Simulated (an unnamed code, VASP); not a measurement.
# AgAu2 (Au-Ag-Au stack, (111) layers): VASP beside the unnamed code

Aim: how closely do two programs agree when they are given the same cell, functional and k mesh? Of the first pair: The structure shown is the start of the unnamed-code relaxation below; VASP solves that cell, so the two are compared at the walk's first step.

Method: plane waves, with VASP 6.6.1 beside it; PBE, in the unnamed code.

### 1. The structure

The cell holds 3 atoms: 2 Au and 1 Ag. Its edges and angles: a = 2.892 Å, b = 2.892 Å, c = 33.245 Å, α = 90.0°, β = 90.0°, γ = 120.0°. It derives from AgAu2. Vacuum lies along c. The height across the vacuum is the one that the program set for its solve, not the one typed.

Coordinates:

```cif
data_structure
_symmetry_space_group_name_H-M 'P 1'
_symmetry_Int_Tables_number 1
_cell_length_a 2.8921
_cell_length_b 2.8921
_cell_length_c 33.2455
_cell_angle_alpha 90.000
_cell_angle_beta 90.000
_cell_angle_gamma 120.000
_cell_volume 240.81
loop_
_atom_site_label
_atom_site_type_symbol
_atom_site_fract_x
_atom_site_fract_y
_atom_site_fract_z
_atom_site_occupancy
Au1 Au 0.00000 0.00000 0.16544 1
Au2 Au 0.66667 0.33333 0.30749 1
Ag3 Ag 0.33333 0.66667 0.23646 1
```

### 2. The unnamed code: relaxation, PBE

The unnamed code runs on its PAW soft_1 files.

The two programs are compared at the cell with which this relaxation starts, whose forces are those of its first step.

Contents of input.yaml:

```yaml
crystal:
  lattice:
    - [2.89207, 0.0, 0.0]
    - [-1.44603, 2.5046, 0.0]
    - [0.0, 0.0, 15.72273]
  atoms:
    - { symbol: Au, position: [0.0, 0.0, 0.34981213] }
    - { symbol: Ag, position: [0.33333333, 0.66666667, 0.5] }
    - { symbol: Au, position: [0.66666667, 0.33333333, 0.65018787] }
  periodic: [true, true, false]
kpoints:
  mp_grid: { grid: [12, 12, 1] }
hamiltonian:
  xc: pbe
  pseudopotentials: { kind: paw, paw: { folder: soft_1 } }
scf:
  occupations: { method: gaussian, width: 0.1 }
output:
  forces: true
  stress: true
  eigenvalues: true
  write_density: true
  write_potential: true
  elf: true
  volumetric_format: npy
relax:
  adjacent_minimum: "off"
  f_tol: 0.005
  max_steps: 80
  cell: { stress_2d_tol: 0.02 }
```

Started as:

```
dft run input.yaml --threads 8 --pin off --max-ram 20480MiB --backend cpu --events-out ev --progress --plain --runs-dir out
```

Some long numbers in the logs are rounded to 6 decimals here.

The log of the run:

```text
Warning: crystal.periodic: the lattice vector that does not repeat stood 0.000° off the slab's normal, 15.723 Å along it as the deck builds it. The run solves the slab on a vector along the normal, 33.245 Å long, with every atom where it was (on the deck's vector they left 11.00 Å outside them, and the widest stretch free of ions among them is 2.36 Å). A fractional position that the run reports is one of the run's ce [...]
crystal.periodic: the lattice vector that does not repeat stood 0.000° off the slab's normal, 15.723 Å along it as the deck builds it. The run solves the slab on a vector along the normal, 33.245 Å long, with every atom where it was (on the deck's vector they left 11.00 Å outside them, and the widest stretch free of ions among them is 2.36 Å). A fractional position that the run reports is one of the run's cell, which [...]
Engine: dft, aarch64-unknown-linux-gnu
Pseudopotentials: kind: paw
Pseudopotential: Au, paw, valence charge 19, recommended cutoff 420 eV (normal), soft_1/Au.paw
Pseudopotential: Ag, paw, valence charge 19, recommended cutoff 420 eV (normal), soft_1/Ag.paw
Functional definition: PBE
  parameter kappa = 0.804
  parameter beta = 0.066725
  exchange = pbe_x(kappa = kappa, mu = beta*pi^2/3)
  correlation = pbe_c(beta = beta)
Crystal: 3 atoms, lattice volume = 240.813 Å³
Basis set: ecut = 420 eV, 4707 PW (Γ), exchange–correlation on 40×40×450 points (8 copies of the dense FFT grid, shifted against one another)
Bands: 35, of which v1, the nominal top of the filled ones, is band 29 counted from 1 (28 counted from 0)
Symmetry: 12 space group operations
Space group: P-3m1 (ITA 164), of the structure as read, at distance tolerance 6.2e-5 Å
k-points: 19 of 144
Non-local potential: Au, projectors of the file, l = 0: 3, l = 1: 2, l = 2: 2, l = 3: 1
Non-local potential: Ag, projectors of the file, l = 0: 3, l = 1: 2, l = 2: 2, l = 3: 1
PAW form: soft (Blöchl's): semilocal exchange-correlation on the pseudo side does not see the compensation charge
PAW one-centre angular grid: Au, 590 points (default); XC on 64 Gauss nodes
PAW one-centre angular grid: Ag, 590 points (default); XC on 64 Gauss nodes
Initial density: superposition of atomic densities (neutral atoms: chi_scale 0, normalization atom)
Initial wavefunctions: pseudopotential atomic-orbital guess
Functional: x = pbe(κ = 0.804, μ = 0.219515), c = pbe(β = 0.066725)
SCF iter   1: F=—  HF=-33893.283809 eV  |F-HF|=—  |Δ(HF+E_count)|=         —  Δρ=3.07e-2  dr2=2.58e0  ethr=3.10e-3  ⟨swp⟩=15.5  Hψ=4999  notcnv=0  defer=1
preconditioner: auto → LDOS  [metal: Δε(μ)=0.079 eV  Ē_g=8.660 eV  σ=0.100 eV  W_gap=0.37  n_scr=22 (ndim 8)  ℏωp=13.7 eV  f_vac=0.743  D(μ)=1.49/eV (n_scr^D=10)  β→1.0]
SCF iter   2: F=—  HF=-33893.213628 eV  |F-HF|=—  |Δ(HF+E_count)|=   7.02e-2  Δρ=3.23e-2  dr2=2.06e0  ethr=3.10e-3  ⟨swp⟩=3.4  Hψ=1822  notcnv=0  defer=28
[...]
SCF iter   9: F=—  HF=-33892.649743 eV  |F-HF|=—  |Δ(HF+E_count)|=   2.95e-9  Δρ=3.30e-7  dr2=1.36e-10  ethr=3.18e-12  ⟨swp⟩=2.9  Hψ=1393  notcnv=0
SCF iter  10: F=—  HF=-33892.649743 eV  |F-HF|=—  |Δ(HF+E_count)|=  1.89e-10  Δρ=7.63e-8  dr2=5.96e-12  ethr=1.00e-12  ⟨swp⟩=2.8  Hψ=1136  notcnv=0
iter 11 did not close the SCF: its close was put off until two iterations running show no level that it waits for move by more than its bar (scf_convergence_deferred on its scf_iter line)
SCF iter  11: F=-33892.649743 eV  HF=-33892.649743 eV  |F-HF|=5.82e-11  |Δ(HF+E_count)|=  1.09e-10  Δρ=1.66e-8  dr2=4.02e-13  ethr=1.00e-12  ⟨swp⟩=13.9  Hψ=5097  notcnv=0
SCF iter  12: F=-33892.649743 eV  HF=-33892.649743 eV  |F-HF|=9.46e-11  |Δ(HF+E_count)|=  1.67e-10  Δρ=5.72e-9  dr2=5.01e-14  ethr=1.00e-12  ⟨swp⟩=6.3  Hψ=3490  notcnv=0
SCF 4 converged in 12 iterations: F = -33892.649743 eV  dr2 = 5.01e-14
relax step   4: F+E_penalty+E_count = -33892.64974289 eV  Δ(F+E_penalty+E_count) = -4.330e-3 eV  max|allowed force component| = 2.512e-3 eV/Å  Δτ_max = 0.0020 Å  P = -0.121 N/m  Ω = 231.316 Å³  energy of the carried Pulay correction = +8.851e-4 eV  fix = [c, alpha, beta]  reactions: c -0.000 N/m  (12 SCF iters, accepted)
[...]
relax step   5: F+E_penalty+E_count = -33892.64979965 eV  Δ(F+E_penalty+E_count) = -5.676e-5 eV  max|allowed force component| = 1.033e-3 eV/Å  Δτ_max = 0.0023 Å  P = +0.005 N/m  Ω = 231.056 Å³  energy of the carried Pulay correction = +9.102e-4 eV  fix = [c, alpha, beta]  reactions: c +0.000 N/m  (6 SCF iters, dr2 threshold 1.68e-8 eV, accepted)
[...]
relax step   6: F+E_penalty+E_count = -33892.64885241 eV  Δ(F+E_penalty+E_count) = +9.472e-4 eV  max|allowed force component| = 9.911e-4 eV/Å  Δτ_max = 0.0000 Å  P = +0.009 N/m  Ω = 231.056 Å³  fix = [c, alpha, beta]  reactions: c +0.000 N/m  stress off target by 8.78e-3 N/m on what of the cell is left free  SCF on the basis re-selected at this cell (its energy is not comparable with the rows above)  (8 SCF iters)
basis re-selected at this cell: Δ(F+E_penalty+E_count) = +9.472e-4 eV, ΔP = +0.004 N/m vs the last step (what re-selecting the basis moved, of the pressure what is left beyond the Pulay correction that the steps carried, after the strain that the cell walked since its last selection, with what the two solves' SCF thresholds leave and, on support functions, any second-order correction that the steps lacked; it is no m [...]
SCF converged after 8 iterations
Free energy (F): -33892.648852 eV
Harris-Foulkes:  -33892.648852 eV  (|F-HF|=2.91e-11)
Internal energy: -33892.646360 eV  (E = F + TS)
E sigma→0 (E₀):  -33892.647606 eV
Entropy (-TS):   -0.002493 eV (-0.831 meV/atom)
Fermi energy:    -5.138677 eV
--- Per-component energies (eV) ---
  E_band       = -2039.588306
  E_kinetic    = 1622.502922
  E_local      = -255631.740088  (includes V_loc(G=0)·N_el)
  E_nonlocal   = 227.460466
  E_hartree    = 126879.042440
  E_xc         = -588.357214
  E_vxc        = -722.343840  (∫ρ·V_xc dr)
  E_paw        = -23419.019179  (= ΣΔE_a)
  E_vpaw       = -1293.556610  (= ΣTr[D̂ρ^β])
  E_aug_tail   = 0.003642  (compensation charges beyond the density's cutoff)
  E_ewald      = 117017.460652
  E_smearing   = -0.002493  (= −TS)
  E_closure    = -0.000000  (closes the sum)
  Σ components = -33892.648852   (vs F -33892.648852, Δ=0.00e0)
--- Forces (eV/Å), atoms counted from 1 ---
  atom   1  Au    -0.00000000     0.00000000     0.00099111
  atom   2  Ag    -0.00000000    -0.00000000     0.00000000
  atom   3  Au     0.00000000    -0.00000000    -0.00099111
  max |Σ_I F_I| component: 9.25e-18 eV/Å
--- 2D stress c σ (N/m, compression-positive) ---
        0.008780      -0.000000      -0.000000
       -0.000000       0.008780      -0.000000
       -0.000000      -0.000000       0.000000
  P = ½ c Tr σ = 0.0088 N/m
--- Band table (eV; the first three rows and the last of 19) ---
  k-point 0: bands = [... 25 lower, -7.4935, -7.4935, -7.3667, -7.3667, -6.8328, -5.0316, -0.7200 (-0.7217°), -0.1386 (-0.1716°), ... 2 higher]
  k-point 1: bands = [... 25 lower, -7.8590, -7.7026, -7.5209, -7.3886, -6.4339, -4.5074, -0.5796 (-0.5810°), 0.0390 (0.0054°), ... 2 higher]
  k-point 2: bands = [... 25 lower, -8.3306, -8.0582, -7.6002, -7.4428, -5.8235, -3.3845, -0.1515 (-0.1525°), 0.5705 (0.5352°), ... 2 higher]
  k-point 18: bands = [... 25 lower, -7.6969, -7.6969, -1.7635, -1.7635, -0.4669, 0.2637, 0.2637, 0.5886, ... 2 higher]
  ° read free of the cell's end (the report's vacuum.weakly_bound_levels)
--- Relaxed structure (5 steps of the walk, 4 accepted, 1 SCFs on fresh bases) ---
  F+E_penalty+E_count = -33892.64885241 eV   max|allowed force component| = 9.911e-4 eV/Å   (the final SCF, on the basis selected at the relaxed cell)
  cell:  # Å, volume = 231.0563 Å³
    - [2.832875, -2.827669133918057e-6, 0]
    - [-1.416435, 2.453344, 0]
    - [0, 0, 33.245453]
  atoms:
    - { symbol: Au, position: [1.0790918866410515e-18, -1.0790881554335335e-18, 0.161043] }
    - { symbol: Ag, position: [0.333333, 0.666667, 0.236464] }
    - { symbol: Au, position: [0.666667, 0.333333, 0.311886] }
```

It took 22 s on 8 threads of Arm Neoverse N1, shared host; peak memory 0.8 GiB.

The column dr2 measures how far the density is from self-consistency, as an energy; F and HF (Harris–Foulkes) agree once it is small.

### 3. VASP: single point, PBE, start cell, pair 1

The same cell, functional, mesh and smearing now go to VASP, with its own data sets.

Lines of VASP's logs that name or quote its potential files are left out.

Contents of INCAR:

```
SYSTEM = AgAu2
PREC = Accurate
ENCUT = 400
EDIFF = 1E-06
NELM = 120
ISMEAR = 0
SIGMA = 0.1
LREAL = .FALSE.
ALGO = Normal
GGA = PE
NBANDS = 22
LASPH = .TRUE.
LORBIT = 11
LWAVE = .FALSE.
LCHARG = .FALSE.
ISIF = 2
LDIPOL = .TRUE.
IDIPOL = 3
DIPOL = 0.5 0.5 0.236
LVHAR = .TRUE.
GGA_COMPAT = .FALSE.
NELMDL = -8
KPAR = 2
```

Contents of POSCAR:

```
AgAu2
1.0
    2.8920660000     -0.0000030000      0.0000000000
   -1.4460310000      2.5046040000      0.0000000000
    0.0000000000      0.0000000000     33.2454530000
Au Ag
2 1
Direct
    0.0000000000      0.0000000000      0.1654362177
    0.6666667819      0.3333333333      0.3074925163
    0.3333335638      0.6666666667      0.2364643670
```

Contents of KPOINTS:

```
Automatic mesh
0
Gamma
12 12 1
0 0 0
```

PAW data sets: Au and Ag (PBE family, release 64).

Started as:

```
mpirun -np 2 vasp_std
```

The log of the run:

```text
[banner, memory and clock lines left out]
running    2 mpi-ranks, on    1 nodes
 distrk:  each k-point on    1 cores,    2 groups
 distr:  one band on    1 cores,    1 groups

 POSCAR found type information on POSCAR AuAg
 POSCAR found :  2 types and       3 ions
 LDA part: xc-table for (Slater+PW92), standard interpolation
 POSCAR, INCAR and KPOINTS ok, starting setup
 FFT: planning ... GRIDC
 FFT: planning ... GRID_SOFT
 FFT: planning ... GRID
 WAVECAR not read
 entering main loop
       N       E                     dE             d eps       ncg     rms          rms(c)
DAV:   1     0.206802567752E+03    0.20680E+03   -0.11002E+04   844   0.939E+02
DAV:   2     0.980358019927E+00   -0.20582E+03   -0.19598E+03  1206   0.215E+02
DAV:   3    -0.932112201802E+01   -0.10301E+02   -0.10045E+02   956   0.517E+01
DAV:   4    -0.945590650578E+01   -0.13478E+00   -0.13463E+00  1060   0.637E+00
DAV:   5    -0.945811279878E+01   -0.22063E-02   -0.22060E-02  1034   0.765E-01
DAV:   6    -0.945818591388E+01   -0.73115E-04   -0.73113E-04  1126   0.126E-01
DAV:   7    -0.945818843748E+01   -0.25236E-05   -0.25233E-05   958   0.198E-02
DAV:   8    -0.945818857842E+01   -0.14094E-06   -0.14106E-06   784   0.405E-03    0.105E+01
DAV:   9    -0.875715418776E+01    0.70103E+00   -0.22361E+00   962   0.118E+01    0.714E+00
DAV:  10    -0.872627884497E+01    0.30875E-01   -0.93329E-02   932   0.312E+00    0.326E+00
DAV:  11    -0.872218990980E+01    0.40889E-02   -0.14073E-02   910   0.125E+00    0.252E-01
DAV:  12    -0.872202119216E+01    0.16872E-03   -0.70264E-04  1048   0.377E-01    0.832E-02
DAV:  13    -0.872209378275E+01   -0.72591E-04   -0.22530E-04   986   0.900E-02    0.215E-02
DAV:  14    -0.872212740158E+01   -0.33619E-04   -0.13892E-05   996   0.299E-02    0.107E-02
DAV:  15    -0.872215741079E+01   -0.30009E-04   -0.44771E-06   776   0.219E-02    0.288E-03
DAV:  16    -0.872217619931E+01   -0.18789E-04   -0.20937E-06   694   0.863E-03    0.940E-04
DAV:  17    -0.872218925075E+01   -0.13051E-04   -0.10713E-06   676   0.323E-03    0.804E-04
DAV:  18    -0.872220751529E+01   -0.18265E-04   -0.40213E-06   710   0.397E-03    0.655E-04
DAV:  19    -0.872220917104E+01   -0.16557E-05   -0.16638E-07   664   0.118E-03    0.237E-04
DAV:  20    -0.872221021866E+01   -0.10476E-05   -0.91729E-08   610   0.831E-04    0.775E-05
DAV:  21    -0.872221037066E+01   -0.15200E-06   -0.80954E-09   592   0.345E-04
   1 F= -.87222104E+01 E0= -.87158028E+01  d E =-.128151E-01
```

Parts of OUTCAR (step 3):

```text
ion  position               nearest neighbor table
   1  0.000  0.000  0.165-   3 2.89   3 2.89   3 2.89
   2  0.667  0.333  0.307-   3 2.89   3 2.89   3 2.89
   3  0.333  0.667  0.236-   1 2.89   2 2.89   2 2.89   1 2.89   2 2.89   1 2.89

  LATTYP: Found a hexagonal cell.
 ALAT       =     2.8920660000
 C/A-ratio  =    11.4953991368

 Subroutine GETGRP returns: Found 12 space group operations
 (whereof  6 operations were pure point group operations)

The static configuration has the point symmetry C_3v.
 The point group associated with its full space group is D_3d.

 Found     19 irreducible k-points:

   k-points           NKPTS =     19   k-points in BZ     NKDIM =     19   number of bands    NBANDS=     22

   dimension x,y,z NGX =    20 NGY =   20 NGZ =  224
   dimension x,y,z NGXF=    40 NGYF=   40 NGZF=  448

   ENCUT  =  400.0 eV  29.40 Ry    5.42 a.u.   4.72  4.72 54.21*2*pi/ulx,y,z

   NELECT =      33.0000    total number of electrons

 k-points in reciprocal lattice and weights: Automatic mesh
   0.00000000  0.00000000  0.00000000       0.007
   0.08333333 -0.00000000  0.00000000       0.042
   0.16666667 -0.00000000  0.00000000       0.042
   0.25000000 -0.00000000  0.00000000       0.042
   0.33333333 -0.00000000  0.00000000       0.042
   0.41666667 -0.00000000  0.00000000       0.042
   0.50000000 -0.00000000  0.00000000       0.021
   0.08333333  0.08333333  0.00000000       0.042
   0.16666667  0.08333333  0.00000000       0.083
[...]
0.33333333  0.25000000  0.00000000       0.083
   0.33333333  0.33333333  0.00000000       0.014

 dipolmoment           0.000000      0.000000     -0.000002 electrons x Angstroem

 average (electrostatic) potential at core
       1 -75.3192       2 -75.3192       3 -81.2285

 E-fermi :  -1.9874

 k-point     1 :       0.0000    0.0000    0.0000
  band No.  band energies     occupation
    ...
     14      -4.5809      2.00000
     15      -4.5809      2.00000
     16      -4.3276      2.00000
     17      -4.3276      2.00000
     18      -3.5488      2.00000
     19      -1.6663      0.00001
     20       2.5307      0.00000
     21       2.8796      0.00000
     22       3.0200      0.00000

 k-point     2 :       0.0833   -0.0000    0.0000
  band No.  band energies     occupation
    ...
     14      -4.8641      2.00000
     15      -4.6025      2.00000
     16      -4.5986      2.00000
     17      -4.3400      2.00000
     18      -3.1793      2.00000
     19      -1.1827      0.00000
     20       2.6713      0.00000
     21       3.0519      0.00000
     22       3.1843      0.00000

 k-point     3 :       0.1667   -0.0000    0.0000
  band No.  band energies     occupation
    ...
     14      -5.2454      2.00000
     15      -4.8534      2.00000
     16      -4.6554      2.00000
     17      -4.3672      2.00000
     18      -2.5084      2.00000
     19      -0.1054      0.00000
     20       3.0928      0.00000
     21       3.5674      0.00000
     22       3.6780      0.00000

  Total       -0.8768096     -0.8768095      0.9755757      0.0000002      0.0000000     -0.0000000
  in kB       -5.8335994     -5.8335988      6.4907112      0.0000014      0.0000000     -0.0000000
  external PRESSURE =      -1.7254957 kB  Pullay stress =       0.0000000 kB

  energy-cutoff  :      400.00
  volume of cell :      240.81
      direct lattice vectors                 reciprocal lattice vectors
     2.892066000 -0.000003000  0.000000000     0.345773782  0.199632200  0.000000000
    -1.446031000  2.504604000  0.000000000     0.000000414  0.399264953  0.000000000
     0.000000000  0.000000000 33.245453000     0.000000000  0.000000000  0.030079301

 POSITION                                       TOTAL-FORCE (eV/Angst)
 -----------------------------------------------------------------------------------
      0.00000      0.00000      5.50000         0.000000     -0.000000     -0.223001
      1.44603      0.83487     10.22273        -0.000000      0.000000      0.223001
      0.00000      1.66974      7.86136         0.000000      0.000000      0.000000
 -----------------------------------------------------------------------------------
    total drift:                               -0.000284     -0.000000     -0.000292

  FREE ENERGIE OF THE ION-ELECTRON SYSTEM (eV)
  ---------------------------------------------------
  free  energy   TOTEN  =        -8.7222103707 eV

  energy  without entropy=       -8.7093952414  energy(sigma->0) =       -8.71580281

 vacuum level on the upper side and lower side of the slab         2.996         2.996

 total charge
# of ion       s       p       d       tot
------------------------------------------
    1        0.574   0.264   8.749   9.587
    2        0.574   0.264   8.749   9.587
    3        0.388   0.282   9.198   9.869
--------------------------------------------------
tot          1.537   0.810  26.696  29.043

[... 3 further parts left out ...]
```

The run ends at a pressure of -0.17 GPa, with forces up to 0.22 eV/Å.

### 4. Comparison

Known differences besides the potentials themselves: the unnamed code cuts the interaction across the vacuum, VASP repeats the sheet with a dipole correction (LDIPOL); the data sets hold 57 valence electrons in the unnamed code (on its PAW soft_1 files) and 33 in VASP; the cutoff is 420 eV in the unnamed code and 400 eV in VASP. Total energies have different zeros and are not compared.

Forces (eV/Å; atoms numbered as in POSCAR):

| atom | unnamed code x, y, z | VASP x, y, z |
| --- | --- | --- |
| Au1 | 0.000, 0.000, -0.234 | 0.000, 0.000, -0.223 |
| Au2 | 0.000, 0.000, 0.234 | 0.000, 0.000, 0.223 |
| Ag3 | 0.000, 0.000, 0.000 | 0.000, 0.000, 0.000 |

The forces differ by 5.2 meV/Å r.m.s., which is 5.0 % of the r.m.s. force of 0.105 eV/Å (both taken over all components). Where the cell holds vacuum, a pressure given here is an average over it and none of the material.

### 5. The unnamed code: relaxation, PBE

This run makes the geometry at which the two programs are then compared.

The structure compared here is the end of the unnamed-code relaxation.

This is the run of step 2 again, met here at its other cell.

(Part 1 of 2 ends here.)

[Lines on the potential files, build, host, timing and source positions are cut from VASP's logs without a mark.]

[Logs are printed without paths, hosts, clocks, repeated set-up lines and the standing remarks that a program may print on its own settings, such as how far it seeks lower states.]

[Hosts, paths, dates, database ids (printed as entryN), source tags and the programs' standing remarks are cut or masked in the printed files.]
